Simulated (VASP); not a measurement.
# Mg9O8 (a cell with a defect) in VASP: notebook

Mg9O8 (a cell with a defect) is run at these levels: PBE; tasks: single point.

Program: VASP 6.6.1. These are calculated values, not measurements. Logs are shortened: lines on timing, memory, paths and dates and some standing lists are left out, and cuts for length are marked.

**1. The cell of the first run**

The cell holds a defect, 17 atoms: a = 5.694 Å, b = 5.694 Å, c = 5.694 Å, α = 60.00°, β = 60.00°, γ = 60.00°.

**2. Single point, PBE**

The input, INCAR:

```
SYSTEM = Mg9O8
PREC = Accurate
ENCUT = 520
EDIFF = 1E-7
ISMEAR = 0
SIGMA = 0.05
LREAL = Auto
LASPH = .True.
NELM = 80
ALGO = Normal
ISIF = 2
LWAVE = .False.
LCHARG = .False.
GGA = PE
NBANDS = 47
```

The input, KPOINTS:

```
regular mesh
0
Gamma
  2 2 2
  0 0 0
```

The input, POSCAR:

```
Mg9O8
1.0
    0.0000000000      4.0260000000      4.0260000000
    4.0260000000      0.0000000000      4.0260000000
    4.0260000000      4.0260000000      0.0000000000
Mg O
9 8
Direct
   -0.0115735221     -0.0021264282      0.0266830601
    0.0334418778     -0.0440861898      0.5253020368
    0.0325202434      0.4961496523     -0.0136387233
   -0.0051838053      0.4912026826      0.5210697963
    0.4654475907      0.0213748137      0.0497856433
    0.4867343517     -0.0440234724      0.5255455787
    0.4863525832      0.4963771734     -0.0135733979
    0.5556423249      0.5995057129      0.2908390462
    0.5565279434      0.2614519374      0.6270925236
    0.2362922255      0.2497425484      0.2792485097
    0.2187151018      0.2182463984      0.7927749627
    0.2183286140      0.7627220566      0.2472963239
    0.2172832837      0.7684797566      0.7983038997
    0.7543430204      0.2326224540      0.2604940387
    0.7717682563      0.2187394436      0.7926058122
    0.7730730253      0.7626619473      0.2477444113
    0.7267979384      0.7596643070      0.7884429955
```

Potentials or basis: VASP PAW PBE potentials, release 64 (Mg, O).

Launch:

```bash
$ cat potpaw_PBE.64/Mg/POTCAR potpaw_PBE.64/O/POTCAR > POTCAR
$ mpirun -np 1 vasp_std > vasp.out
```

OUTCAR:

```text
SYSTEM = Mg9O8
   PREC = Accurate
   ENCUT = 520
   EDIFF = 1E-7
   ISMEAR = 0
   LREAL = Auto
   LASPH = .True.
   NELM = 80
   ISIF = 2
   GGA = PE

 ion  position               nearest neighbor table
   1  0.988  0.998  0.027-  12 1.81  16 1.82  11 1.82  15 1.82  13 1.84  14 1.89   4 2.84   4 2.85
                             5 2.85   5 2.85   7 2.86   6 2.86   3 2.86   2 2.86   3 2.86   2 2.86
   2  0.033  0.956  0.525-  13 1.87  12 1.93  10 2.02  17 2.05  15 2.13  14 2.19   9 2.33   6 2.58
                             5 2.60   3 2.62   8 2.73   4 2.77   1 2.86   1 2.86   4 2.93   3 3.07
   3  0.033  0.496  0.986-  13 1.87  11 1.93  10 2.02  17 2.05  16 2.13  14 2.18   8 2.33   7 2.58
                             5 2.60   2 2.62   9 2.74   4 2.78   1 2.86   1 2.86   4 2.93   2 3.07
   4  0.995  0.491  0.521-  10 1.95  16 2.00  12 2.00  15 2.00  11 2.01  17 2.16   2 2.77   6 2.78
                             3 2.78   7 2.78   1 2.84   1 2.85   7 2.93   3 2.93   6 2.93   2 2.93
   5  0.465  0.021  0.050-  10 1.84   8 2.02   9 2.02  15 2.05  11 2.05  16 2.06  12 2.06  17 2.11
                             7 2.60   3 2.60   6 2.60   2 2.60   1 2.85   1 2.85   3 3.12   7 3.12
   6  0.487  0.956  0.526-  13 1.87  16 1.93  10 2.02  17 2.05  11 2.13  14 2.19   9 2.33   2 2.58
                             5 2.60   7 2.62   8 2.73   4 2.78   1 2.86   1 2.86   4 2.93   7 3.07
   7  0.486  0.496  0.986-  13 1.87  15 1.93  10 2.02  17 2.05  12 2.12  14 2.18   8 2.33   3 2.58
                             5 2.60   6 2.62   9 2.74   4 2.78   1 2.86   1 2.86   4 2.93   6 3.07
   8  0.556  0.600  0.291-  16 1.75  12 1.75  14 1.86   9 1.92   5 2.02   7 2.33   3 2.33  17 2.34
                             2 2.73   6 2.73   4 3.04   4 3.05   2 3.37   6 3.37   1 3.46   1 3.46
   9  0.557  0.261  0.627-  11 1.75  15 1.75  14 1.86   8 1.92   5 2.02  17 2.33   6 2.33   2 2.33
                             3 2.74   7 2.74   4 3.04   4 3.04   7 3.36   3 3.36   1 3.46   1 3.46
  10  0.236  0.250  0.279-   5 1.84   4 1.95   3 2.02   7 2.02   2 2.02   6 2.02
  11  0.219  0.218  0.793-   9 1.75   1 1.82   3 1.93   4 2.01   5 2.05   6 2.13
  12  0.218  0.763  0.247-   8 1.75   1 1.81   2 1.93   4 2.00   5 2.06   7 2.12
  13  0.217  0.768  0.798-   1 1.84   2 1.87   3 1.87   6 1.87   7 1.87
  14  0.754  0.233  0.260-   9 1.86   8 1.86   1 1.89   3 2.18   7 2.18   2 2.19   6 2.19
  15  0.772  0.219  0.793-   9 1.75   1 1.82   7 1.93   4 2.00   5 2.05   2 2.13
  16  0.773  0.763  0.248-   8 1.75   1 1.82   6 1.93   4 2.00   5 2.06   3 2.13
  17  0.727  0.760  0.788-   2 2.05   6 2.05   3 2.05   7 2.05   5 2.11   4 2.16   9 2.33   8 2.34

  LATTYP: Found a face centered cubic cell.
 ALAT       =     8.0520000000

  Lattice vectors:

 A1 = (   0.0000000000,   4.0260000000,   4.0260000000)
 A2 = (   4.0260000000,   0.0000000000,   4.0260000000)
 A3 = (   4.0260000000,   4.0260000000,   0.0000000000)

Analysis of symmetry for initial positions (statically):
=====================================================================
 Subroutine PRICEL returns:
 Original cell was already a primitive cell.

 Routine SETGRP: Setting up the symmetry group for a
 face centered cubic supercell.

 Subroutine GETGRP returns: Found  1 space group operations
 (whereof  1 operations were pure point group operations)
 out of a pool of 48 trial point group operations.

The static configuration has the point symmetry C_1 .

Analysis of symmetry for dynamics (positions and initial velocities):
=====================================================================
 Subroutine PRICEL returns:
 Original cell was already a primitive cell.

 Routine SETGRP: Setting up the symmetry group for a
 face centered cubic supercell.

 Subroutine GETGRP returns: Found  1 space group operations
 (whereof  1 operations were pure point group operations)
 out of a pool of 48 trial point group operations.

The dynamic configuration has the point symmetry C_1 .

 Subroutine INISYM returns: Found  1 space group operations
 (whereof  1 operations are pure point group operations),
 and found     1 'primitive' translations

----------------------------------------------------------------------------------------

                                     Primitive cell

  volume of cell :     130.5123

  direct lattice vectors                    reciprocal lattice vectors
     0.000000000  4.026000000  4.026000000    -0.124192747  0.124192747  0.124192747
     4.026000000  0.000000000  4.026000000     0.124192747 -0.124192747  0.124192747
     4.026000000  4.026000000  0.000000000     0.124192747  0.124192747 -0.124192747

  length of vectors
     5.693623802  5.693623802  5.693623802     0.215108148  0.215108148  0.215108148

  position of ions in fractional coordinates (direct lattice)
     0.988426478  0.997873572  0.026683060
     0.033441878  0.955913810  0.525302037
     0.032520243  0.496149652  0.986361277
     0.994816195  0.491202683  0.521069796
     0.465447591  0.021374814  0.049785643
     0.486734352  0.955976528  0.525545579
[... 9 lines left out ...]
     0.773073025  0.762661947  0.247744411
     0.726797938  0.759664307  0.788442995

  ion indices of the primitive-cell ions
   primitive index   ion index
                 1           1
                 2           2
                 3           3
                 4           4
                 5           5
                 6           6
[... 9 lines left out ...]
                16          16
                17          17

----------------------------------------------------------------------------------------

 KPOINTS: regular mesh

Automatic generation of k-mesh.
 Grid dimensions read from file:
 generate k-points for:    2    2    2

 Generating k-lattice:

  Cartesian coordinates                     Fractional coordinates (reciprocal lattice)
    -0.062096374  0.062096374  0.062096374     0.500000000  0.000000000  0.000000000
     0.062096374 -0.062096374  0.062096374     0.000000000  0.500000000  0.000000000
     0.062096374  0.062096374 -0.062096374     0.000000000  0.000000000  0.500000000

  Length of vectors
     0.107554074  0.107554074  0.107554074

  Shift w.r.t. Gamma in fractional coordinates (k-lattice)
     0.000000000  0.000000000  0.000000000

 Subroutine IBZKPT returns following result:
 ===========================================

 Found      8 irreducible k-points:

 Following reciprocal coordinates:
            Coordinates               Weight
  0.000000  0.000000  0.000000      1.000000
  0.500000  0.000000  0.000000      1.000000
  0.000000  0.500000  0.000000      1.000000
  0.000000  0.000000  0.500000      1.000000
  0.500000  0.500000  0.500000      1.000000
  0.500000  0.500000  0.000000      1.000000
  0.000000  0.500000  0.500000      1.000000
  0.500000  0.000000  0.500000      1.000000
   k-points           NKPTS =      8   k-points in BZ     NKDIM =      8   number of bands    NBANDS=     47
   number of dos      NEDOS =    301   number of ions     NIONS =     17
   total plane-waves  NPLWV =  74088
   dimension x,y,z NGX =    42 NGY =   42 NGZ =   42
   dimension x,y,z NGXF=    84 NGYF=   84 NGZF=   84
   ions per type =               9   8
   NGX,Y,Z   is equivalent  to a cutoff of  12.26, 12.26, 12.26 a.u.
   NGXF,Y,Z  is equivalent  to a cutoff of  24.53, 24.53, 24.53 a.u.
 SYSTEM =  Mg9O8
   PREC   = accura    normal or accurate (medium, high low for compatibility)
   ISTART =      0    job   : 0-new  1-cont  2-samecut
   ICHARG =      2    charge: 1-file 2-atom 10-const
   ISPIN  =      1    spin polarized calculation?
   LNONCOLLINEAR =      F non collinear calculations
   LSORBIT =      F    spin-orbit coupling
   LASPH  =      T    aspherical Exc in radial PAW
   ENCUT  =  520.0 eV  38.22 Ry    6.18 a.u.  10.59 10.59 10.59*2*pi/ulx,y,z
   NELM   =     80;   NELMIN=  2; NELMDL= -5     # of ELM steps
   EDIFF  = 0.1E-06   stopping-criterion for ELM
   LREAL  =      T    real-space projection
   EDIFFG = 0.1E-05   stopping-criterion for IOM
   NSW    =      0    number of steps for IOM
   IBRION =     -1    ionic relax: 0-MD 1-quasi-New 2-CG
   NFREE  =      0    steps in history (QN), initial steepest desc. (CG)
   ISIF   =      2    stress and relaxation
   ISYM   =      2    0-nonsym 1-usesym 2-fastsym
   POTIM  = 0.5000    time-step for ionic-motion
   TEBEG  =    0.0;   TEEND  =   0.0 temperature during run
   PSTRESS=    0.0 pullay stress
   NELECT =      66.0000    total number of electrons
   NUPDOWN=      -1.0000    fix difference up-down
   EMIN   =  10.00;   EMAX   =-10.00  energy-range for DOS
   EFERMI =   0.00;   METHOD = LEGACY
   ISMEAR =     0;   SIGMA  =   0.05  broadening in eV -4-tet -1-fermi 0-gaus
   EFERMI_NEDOS =   21; number of points for ismear=-14 and -15
   IALGO  =     38    algorithm
   IMIX   =      4    mixing-type and parameters
     AMIX     =   0.40;   BMIX     =  1.00
     AMIX_MAG =   1.60;   BMIX_MAG =  1.00
  volume/ion in A,a.u.               =       7.68        51.81
  Fermi-wavevector in a.u.,A,eV,Ry     =   1.304285  2.464741 23.145665  1.701158
  Thomas-Fermi vector in A             =   2.435231
   LORBIT       =      0    0 simple, 1 ext, 2 COOP (PROOUT), +10 PAW based schemes
   GGA     = PE    functional components
   LHFCALC =     F    Hartree Fock is set to
   AEXX    =    0.0000 exact exchange contribution
   IVDW    =     0    specifies the selected vdW correction
   LEPSILON=     F    determine dielectric tensor
   LRPA    =     F    only Hartree local field effects (RPA)
 non-spin polarized calculation
 Gauss-broadening in eV      SIGMA  =   0.05
  energy-cutoff  :      520.00
  volume of cell :      130.51
 maximum number of plane-waves:      3527
   NGX = 21   NGY = 21   NGZ = 21

 number of electron      66.0000002 magnetization

 Free energy of the ion-electron system (eV)
  ---------------------------------------------------
  ext. energy  EPLUGINS =         0.00000000
  ---------------------------------------------------
  free energy    TOTEN  =       -73.64170868 eV

  energy without entropy =      -73.64170866  energy(sigma->0) =      -73.64170867

 E-fermi :  11.9864     XC(G=0): -12.0934

 val. band max:       11.8089087327   @ k =   0.0000   0.5000   0.5000
 cond. band min:      12.1638609550   @ k =   0.0000   0.0000   0.0000
 fundamental gap:      0.3549522223
 Fermi energy:        11.9863871113

 k-point     1 :       0.0000    0.0000    0.0000
  band No.  band energies     occupation
      1     -13.4554      2.00000
      2     -12.0618      2.00000
      3     -11.8680      2.00000
      4     -11.5878      2.00000
      5     -11.5740      2.00000
      6     -11.5498      2.00000
[... 37 lines left out ...]
     44      17.9681      0.00000
     45      18.1193      0.00000

 k-point     2 :       0.5000    0.0000    0.0000
  band No.  band energies     occupation
      1     -12.8812      2.00000
      2     -12.5551      2.00000
      3     -11.9755      2.00000
      4     -11.7296      2.00000
      5     -11.5362      2.00000
      6     -11.5042      2.00000
[... 37 lines left out ...]
     44      16.8955      0.00000
     45      17.4523      0.00000

 k-point     3 :       0.0000    0.5000    0.0000
  band No.  band energies     occupation
      1     -12.8980      2.00000
      2     -12.5688      2.00000
      3     -11.9097      2.00000
      4     -11.7468      2.00000
      5     -11.5851      2.00000
      6     -11.5061      2.00000
[... 229 lines left out ...]
     44      16.8727      0.00000
     45      17.2941      0.00000

 k-point     8 :       0.5000    0.0000    0.5000
  band No.  band energies     occupation
      1     -12.6037      2.00000
      2     -12.5636      2.00000
      3     -12.1477      2.00000
      4     -11.8410      2.00000
      5     -11.6583      2.00000
      6     -11.4066      2.00000
[... 37 lines left out ...]
     44      17.0448      0.00000
     45      17.2168      0.00000
 [bands above 45 left out]

------------------------ aborting loop because EDIFF is reached ----------------------------------------

  FORCE on cell =-STRESS in cart. coord.  units (eV):
  Direction    XX          YY          ZZ          XY          YZ          ZX
  --------------------------------------------------------------------------------------
  -------------------------------------------------------------------------------------
  Total       66.1249070     78.0137574     78.0205668      0.1071643     -5.7900157     -0.0871603
  in kB      811.7538355    957.7021683    957.7857601      1.3155568    -71.0786250     -1.0699861
  external PRESSURE =     909.0805880 kB  Pullay stress =       0.0000000 kB

 VOLUME and BASIS-vectors are now :
 -----------------------------------------------------------------------------
  energy-cutoff  :      520.00
  volume of cell :      130.51
      direct lattice vectors                 reciprocal lattice vectors
     0.000000000  4.026000000  4.026000000    -0.124192747  0.124192747  0.124192747
     4.026000000  0.000000000  4.026000000     0.124192747 -0.124192747  0.124192747
     4.026000000  4.026000000  0.000000000     0.124192747  0.124192747 -0.124192747

 POSITION                                       TOTAL-FORCE (eV/Angst)
 -----------------------------------------------------------------------------------
      4.12487      4.08683      7.99684         0.000989      0.003032     -0.001707
      5.96338      2.24950      3.98315         0.005330      0.017929      0.021489
      5.96859      4.10202      2.12843        -0.004413      0.021108      0.027043
      4.07541      6.10296      5.98271        -0.012181     -0.002246      0.001975
      0.28649      2.07433      1.95995        -0.032632     -0.004243     -0.001676
      5.96461      4.07544      5.80835         0.006387     -0.020956     -0.019503
[... 9 lines left out ...]
      4.06790      4.10981      6.18287         0.017896      0.028234      0.045650
      6.23268      6.10036      5.98450         0.011972      0.000668     -0.003088
 -----------------------------------------------------------------------------------
    total drift:                                0.001711     -0.002549      0.004200

  FREE ENERGIE OF THE ION-ELECTRON SYSTEM (eV)
  ---------------------------------------------------
  free  energy   TOTEN  =       -73.6417086803 eV

  energy  without entropy=      -73.6417086564  energy(sigma->0) =      -73.64170867
```

It took 2 min on 1 thread of Intel Xeon Platinum 8375C at 2.90GHz (Ice Lake), shared host; peak memory 0.26 GiB.

What came out:

```yaml
Free_energy: -73.6417 eV
Pressure: 90.9 GPa
Largest_force: 0.224 eV/Å
Band_gap_on_the_k_mesh: 0.35 eV
```

Forces in eV/Å, atoms in the order of the input:
```
Mg   0.001  0.003 -0.002
Mg   0.005  0.018  0.021
Mg  -0.004  0.021  0.027
Mg  -0.012 -0.002  0.002
Mg  -0.033 -0.004 -0.002
Mg   0.006 -0.021 -0.020
Mg  -0.004 -0.026 -0.020
Mg   0.025  0.155 -0.160
Mg   0.025 -0.137  0.130
O    0.026  0.003 -0.002
O    0.014 -0.046 -0.034
O    0.020 -0.037 -0.025
O   -0.048  0.001  0.002
O   -0.065  0.002 -0.001
O    0.012  0.041  0.041
O    0.018  0.028  0.046
O    0.012  0.001 -0.003
```

Levels at points of the mesh, in eV from the valence-band top:
```csv
k point,band 30,band 31,band 32,band 33,band 34,band 35,band 36,band 37
"(0.00, 0.00, 0.00)",-6.90,-6.79,-6.43,-1.86,0.36,0.69,0.95,1.09
"(0.50, 0.00, 0.00)",-7.39,-6.96,-6.69,-0.43,0.51,1.68,1.77,2.09
"(0.00, 0.50, 0.00)",-7.68,-7.04,-6.64,-0.31,0.51,1.72,1.87,2.06
"(0.00, 0.00, 0.50)",-7.67,-7.04,-6.65,-0.30,0.51,1.70,1.88,2.08
"(0.50, 0.50, 0.50)",-7.38,-6.96,-6.69,-0.43,0.51,1.67,1.77,2.09
"(0.50, 0.50, 0.00)",-7.71,-7.18,-6.74,-0.05,1.27,2.05,2.35,2.59
"(0.00, 0.50, 0.50)",-7.44,-7.30,-7.24,0.00,1.32,1.90,2.10,2.38
"(0.50, 0.00, 0.50)",-7.71,-7.18,-6.74,-0.05,1.27,2.05,2.35,2.59
```

Caveat: the k points lie up to 0.68 Å⁻¹ apart.

**3. Single point, PBE**

The input, INCAR:

```
SYSTEM = Mg9O8
PREC = Accurate
ENCUT = 520
EDIFF = 1E-6
ISMEAR = 0
SIGMA = 0.05
LREAL = Auto
LASPH = .True.
NELM = 120
ALGO = Normal
ISIF = 2
LWAVE = .False.
LCHARG = .False.
GGA = PE
NBANDS = 83
GGA_COMPAT = .False.
```

KPOINTS is that of step 2.

POSCAR is that of step 2.

Potentials or basis: VASP PAW PBE potentials, release 64 (Mg_sv, O).

Launch:

```bash
$ cat potpaw_PBE.64/Mg_sv/POTCAR potpaw_PBE.64/O/POTCAR > POTCAR
$ mpirun -np 1 vasp_std > vasp.out
```

Wall time 2.2 min (1 thread of Intel Xeon Platinum 8559C (Emerald Rapids), shared host); peak memory 0.27 GiB.

It converged, with:

```
Free energy            : -73.2532 eV
Largest force          : 0.051 eV/Å
Band gap on the k mesh : 0.38 eV
```

Forces in eV/Å, atoms in the order of the input:
```
Mg   0.027  0.002 -0.002
Mg   0.011 -0.020 -0.012
Mg   0.006 -0.011 -0.011
Mg   0.024  0.002  0.001
Mg  -0.021 -0.008  0.000
Mg   0.012  0.011  0.018
Mg   0.007  0.012  0.014
Mg  -0.003 -0.017  0.007
Mg  -0.006  0.034 -0.038
O    0.025  0.003 -0.001
O   -0.020 -0.029 -0.022
O   -0.014 -0.026 -0.008
O    0.020  0.002  0.002
O   -0.040  0.003 -0.002
O   -0.022  0.029  0.025
O   -0.016  0.011  0.034
O    0.011  0.001 -0.003
```

Levels at points of the mesh, in eV from the valence-band top:
| k point | band 66 | band 67 | band 68 | band 69 | band 70 | band 71 | band 72 | band 73 |
| --- | --- | --- | --- | --- | --- | --- | --- | --- |
| (0.00, 0.00, 0.00) | -6.89 | -6.78 | -6.42 | -1.84 | 0.38 | 0.69 | 0.97 | 1.10 |
| (0.50, 0.00, 0.00) | -7.37 | -6.95 | -6.68 | -0.42 | 0.55 | 1.70 | 1.78 | 2.11 |
| (0.00, 0.50, 0.00) | -7.66 | -7.03 | -6.64 | -0.31 | 0.54 | 1.74 | 1.90 | 2.09 |
| (0.00, 0.00, 0.50) | -7.65 | -7.03 | -6.65 | -0.30 | 0.54 | 1.73 | 1.90 | 2.11 |
| (0.50, 0.50, 0.50) | -7.36 | -6.95 | -6.69 | -0.42 | 0.55 | 1.69 | 1.78 | 2.12 |
| (0.50, 0.50, 0.00) | -7.68 | -7.18 | -6.74 | -0.05 | 1.30 | 2.07 | 2.37 | 2.63 |
| (0.00, 0.50, 0.50) | -7.42 | -7.29 | -7.23 | 0.00 | 1.36 | 1.92 | 2.10 | 2.40 |
| (0.50, 0.00, 0.50) | -7.68 | -7.18 | -6.74 | -0.05 | 1.30 | 2.07 | 2.37 | 2.63 |

Caveat: the k points lie up to 0.68 Å⁻¹ apart; the cutoff is under 1.25 times the usual one of these potentials, so pressure, stress and relaxed cells hold a basis-set (Pulay) error.

Refining the calculation:

A setting needs another look in one of the VASP runs behind these results (Mg9O8, PBE, 2×2×2 mesh, Mg_sv). ENCUT = 520 eV leaves little margin over the default cutoff (ENMAX) of the Mg_sv potential. An incomplete basis shows most in the stress, where it acts as a false pressure (Pulay stress), and so also in a relaxed cell. The usual choice for stresses is about 1.3 times the largest ENMAX.

So the calculation was run again with this line in the INCAR, and nothing else changed:

```
ENCUT = 650
```

|  | first run | second run |
| --- | --- | --- |
| pressure (GPa) | 88.67 | 90.29 |
| gap on the k mesh (eV) | 0.38 | 0.38 |
| largest force on an atom (eV/Å) | 0.051 | 0.053 |

With the change the pressure rises by 1.62 GPa. As far as this setting goes, the second run's values are the better ones. The other settings and the input cell are as before, and weren't tested.

Both runs used VASP 6.6.1, the later one in a build with local bug fixes that don't change this comparison. The second took 202 s on one core of an Intel Xeon 6975P-C, on a shared host.
